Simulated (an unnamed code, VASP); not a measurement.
## SnSe2 in two plane-wave programs

Wanted: the spread between two codes on one cell, functional and k mesh. The cell is taken from a series of runs on this material, whose earlier steps may have relaxed, scaled, displaced or heated it; both programs get it as it stands.

Method: plane waves, with VASP 6.6.1 beside it; PBE, in the unnamed code.

**1. Starting point**

The cell holds 3 atoms: 1 Sn and 2 Se. Cell: a = 3.794 Å, b = 3.823 Å, c = 30.460 Å, α = 90.0°, β = 90.0°, γ = 119.8°. Vacuum lies along c.

**2. The unnamed code: zone-centre phonons, PBE, pair 1**

The unnamed code runs on its PAW soft_1 files.

Second derivatives magnify differences that forces hide, and they need a tight electronic threshold.

Contents of input.yaml:

```yaml
crystal:
  lattice:
    - [3.794194891, 0.0, 0.0]
    - [-1.8970974455, 3.3187278542, 0.0]
    - [0.0, 0.0, 30.46]
  atoms:
    - { symbol: Sn, position: [0.3336109447, 0.6672218895, 0.3282994091] }
    - { symbol: Se, position: [0.666527861, 0.3330557219, 0.3848818826] }
    - { symbol: Se, position: [0.666527861, 0.3330557219, 0.2717169356] }
  periodic: [true, true, false]
kpoints:
  mp_grid: { grid: [12, 12, 1] }
hamiltonian:
  xc: pbe
  pseudopotentials: { kind: paw, paw: { folder: soft_1 } }
scf:
  occupations: { method: gaussian, width: 0.1 }
output:
  eigenvalues: true
phonons:
  method: dfpt
```

Started as:

```
dft run input.yaml --threads 4 --pin off --max-ram 16384MiB --backend cpu --events-out ev --progress --plain --runs-dir out
```

Numbers of over 12 decimals in the logs are rounded to 6 here.

The log of the run:

```text
Warning: crystal.symmetry: narrowed to the stabiliser of the run's FFT grids — unitary ops 4 → 2. A phonons.method: dfpt run fills in the rows of the dynamical matrix that it does not solve by its symmetry operations, which is exact only for operations that map its FFT grids onto themselves: filled in by any other, the frequencies could depend on the order in which like atoms are typed, or, by more than the grids' own error, on where the crystal sits among the grids' points. Excluded: 2 operations. The run can therefore solve more perturbations, solve them on more k-points, or both, and cost more. [rest of the remark cut]
Engine: dft, aarch64-unknown-linux-gnu
Pseudopotentials: kind: paw
Pseudopotential: Sn, paw, valence charge 14, recommended cutoff 420 eV (normal), soft_1/Sn.paw
Pseudopotential: Se, paw, valence charge 16, recommended cutoff 420 eV (normal), soft_1/Se.paw
Functional definition: PBE
  parameter kappa = 0.804
  parameter beta = 0.066725
  exchange = pbe_x(kappa = kappa, mu = beta*pi^2/3)
  correlation = pbe_c(beta = beta)
Crystal: 3 atoms, lattice volume = 383.549 Å³
Basis set: ecut = 420 eV, 7501 PW (Γ), exchange–correlation on 54×54×432 points (8 copies of the dense FFT grid, shifted against one another)
Bands: 28, of which v1, the nominal top of the filled ones, is band 23 counted from 1 (22 counted from 0)
Symmetry: 4 space group operations
k-points: 43 of 144 (irreducible under 2 space group operations, time reversal used)
Non-local potential: Sn, projectors of the file, l = 0: 2, l = 1: 2, l = 2: 2, l = 3: 1
Non-local potential: Se, projectors of the file, l = 0: 2, l = 1: 2, l = 2: 3, l = 3: 1
PAW form: soft (Blöchl's): semilocal exchange-correlation on the pseudo side does not see the compensation charge
PAW one-centre angular grid: Sn, 590 points (default); XC on 64 Gauss nodes
PAW one-centre angular grid: Se, 590 points (default); XC on 64 Gauss nodes
Initial density: superposition of atomic densities (neutral atoms: chi_scale 0, normalization atom)
Initial wavefunctions: pseudopotential atomic-orbital guess
Functional: x = pbe(κ = 0.804, μ = 0.219515), c = pbe(β = 0.066725)
iter 1 solved again at ethr=3.00e-3 eV; its pass at ethr=3.10e-3 eV (dr2=1.38e0 eV) is discarded
SCF iter   1: F=—  HF=-16963.074665 eV  |F-HF|=—  |Δ(HF+E_count)|=         —  Δρ=1.39e-2  dr2=1.39e0  ethr=3.00e-3  ⟨swp⟩=1.1  Hψ=9387  notcnv=0
preconditioner: auto → Resta (q_TF=auto, 1.916 Å⁻¹)  ε∞=1.6  [insulator: Δε(μ)=0.355 eV  Ē_g=9.504 eV  σ=0.100 eV  W_gap=0.99  n_scr=28 (ndim 8)  ℏωp=7.6 eV  f_vac=0.762  D(μ)=0.01/eV (n_scr^D=0)  ε∞_Penn≈1.6  vacuum switching on, ρ_ref=6.6e-3 e/Å³]
SCF iter   2: F=—  HF=-16962.732003 eV  |F-HF|=—  |Δ(HF+E_count)|=   3.43e-1  Δρ=5.97e-3  dr2=2.14e-1  ethr=3.00e-3  ⟨swp⟩=4.1  Hψ=2259  notcnv=0
preconditioner: auto → LDOS  [metal: Δε(μ)=0.028 eV  Ē_g=9.234 eV  σ=0.100 eV  W_gap=0.16  n_scr=28 (ndim 8)  ℏωp=7.6 eV  f_vac=0.764  D(μ)=0.75/eV (n_scr^D=4)  β→1.0]
SCF iter   3: F=—  HF=-16962.709612 eV  |F-HF|=—  |Δ(HF+E_count)|=   2.24e-2  Δρ=2.62e-3  dr2=8.28e-2  ethr=4.65e-4  ⟨swp⟩=4.2  Hψ=3198  notcnv=0  defer=34
SCF iter   4: F=—  HF=-16962.693722 eV  |F-HF|=—  |Δ(HF+E_count)|=   1.59e-2  Δρ=6.98e-4  dr2=4.21e-3  ethr=1.80e-4  ⟨swp⟩=3.2  Hψ=1907  notcnv=0  defer=34
SCF iter   5: F=—  HF=-16962.693137 eV  |F-HF|=—  |Δ(HF+E_count)|=   5.86e-4  Δρ=1.49e-4  dr2=5.09e-5  ethr=9.15e-6  ⟨swp⟩=3.1  Hψ=1951  notcnv=0  defer=34
SCF iter   6: F=—  HF=-16962.693161 eV  |F-HF|=—  |Δ(HF+E_count)|=   2.43e-5  Δρ=5.32e-5  dr2=6.79e-6  ethr=1.11e-7  ⟨swp⟩=3.3  Hψ=2597  notcnv=0  defer=34
SCF iter   7: F=—  HF=-16962.693172 eV  |F-HF|=—  |Δ(HF+E_count)|=   1.12e-5  Δρ=7.06e-6  dr2=1.29e-7  ethr=1.48e-8  ⟨swp⟩=3.6  Hψ=2021  notcnv=0  defer=34
SCF iter   8: F=—  HF=-16962.693212 eV  |F-HF|=—  |Δ(HF+E_count)|=   3.97e-5  Δρ=1.98e-6  dr2=8.32e-9  ethr=2.79e-10  ⟨swp⟩=3.0  Hψ=2416  notcnv=0  defer=34
SCF iter   9: F=—  HF=-16962.693212 eV  |F-HF|=—  |Δ(HF+E_count)|=   1.68e-8  Δρ=7.88e-7  dr2=1.49e-9  ethr=1.81e-11  ⟨swp⟩=3.0  Hψ=2426  notcnv=0  defer=34
SCF iter  10: F=—  HF=-16962.693212 eV  |F-HF|=—  |Δ(HF+E_count)|=  2.98e-10  Δρ=2.03e-7  dr2=8.46e-11  ethr=3.24e-12  ⟨swp⟩=2.6  Hψ=2249  notcnv=0  defer=34
SCF iter  11: F=-16962.693212 eV  HF=-16962.693212 eV  |F-HF|=6.55e-11  |Δ(HF+E_count)|=  1.09e-11  Δρ=4.45e-8  dr2=9.21e-12  ethr=1.00e-12  ⟨swp⟩=19.6  Hψ=9098  notcnv=0
SCF 1 converged in 11 iterations: F = -16962.693212 eV  dr2 = 9.21e-12
  greatest PAW one-centre occupation: 1.000 electrons in one spin orbital (limit 2), on the Se atom at site 1 (counted from 0), in its partial waves of l = 2
DFPT response loops at Γ: preconditioner auto → none (partly filled bands, converged f_vac=0.766); β = 0.50; Broyden in place of MSR1
SCF converged after 11 iterations
Free energy (F): -16962.693212 eV
Harris-Foulkes:  -16962.693212 eV  (|F-HF|=6.55e-11)
Internal energy: -16962.690038 eV  (E = F + TS)
E sigma→0 (E₀):  -16962.691625 eV
Entropy (-TS):   -0.003175 eV (-1.058 meV/atom)
Fermi energy:    -5.663225 eV
--- Per-component energies (eV) ---
  E_band       = -1504.059025
  E_kinetic    = 387.622808
  E_local      = -95757.631560  (includes V_loc(G=0)·N_el)
  E_nonlocal   = -563.622753
  E_hartree    = 47695.501583
  E_xc         = -294.109529
  E_vxc        = -258.455768  (∫ρ·V_xc dr)
  E_paw        = -8631.544706  (= ΣΔE_a)
  E_vpaw       = -702.974418  (= ΣTr[D̂ρ^β])
  E_aug_tail   = -0.000439  (compensation charges beyond the density's cutoff)
  E_ewald      = 40201.094559
  E_smearing   = -0.003175  (= −TS)
  E_closure    = 0.000000  (closes the sum)
  Σ components = -16962.693212   (vs F -16962.693212, Δ=0.00e0)
--- Band table (eV; the first three rows and the last of 43) ---
  k-point 0: bands = [... 19 lower, -6.5366, -6.4791, -5.7203, -5.6723, -5.2229, -2.1913, -1.6774 (-1.6774°), -1.5905, ... 1 higher]
  k-point 1: bands = [... 19 lower, -7.1778, -6.6075, -6.1094, -5.7237, -4.7556, -1.9643, -1.7938 (-1.7938°), -1.4458, ... 1 higher]
  k-point 2: bands = [... 19 lower, -7.4945, -6.9197, -6.6884, -5.8581, -4.3920, -2.3951, -1.1341 (-1.1341°), -1.1224, ... 1 higher]
  k-point 42: bands = [... 19 lower, -9.2036, -9.0431, -7.3768, -6.1291, -4.7690, -2.8137, -0.8326, -0.2846, ... 1 higher]
  ° read free of the cell's end (the report's vacuum.weakly_bound_levels)
--- Phonons (Γ-DFPT): 9 representative perturbations + reference, on 43 of 144 k-points (Σ response iterations 30) ---
  ASR residual: 8.649e-5 → 0.000e0 eV/Å²; symmetrization residual: 2.042e-5 eV/Å²
  The last average, over the group as it would stand without the narrowing to the FFT grids, took up to 1.421e-5 eV/Å² of the zone centre's force constants
  ASR residual per site (eV/Å²): 8.65e-5 2.66e-5 1.85e-5
  Γ frequencies (cm⁻¹): -88.10 -86.41 0.00 0.00 0.00 127.49 129.38 199.47 227.70
  non-analytic LO–TO correction: not included (Born effective charges unavailable; polar crystals: no LO–TO splitting at Γ)
```

It took 2.2 min on 4 threads of Arm Neoverse V1, shared host; peak memory 1.8 GiB.

In the SCF lines HF is the Harris–Foulkes energy and dr2 the Hartree energy of the density residual, in eV; the loop may stop once dr2 is under the threshold and the program's other checks hold. Hψ counts applications of the Hamiltonian.

(Part 1 of 3 ends here.)

[Lines on the potential files, build, host, timing and source positions are cut from VASP's logs without a mark.]

[Logs are printed without paths, hosts, clocks, repeated set-up lines and the standing remarks that a program may print on its own settings, such as how far it seeks lower states.]

[Hosts, paths, dates, database ids (printed as entryN), source tags and the programs' standing remarks are cut or masked in the printed files.]

[VASP runs that did not converge can be left out without a line of their own.]
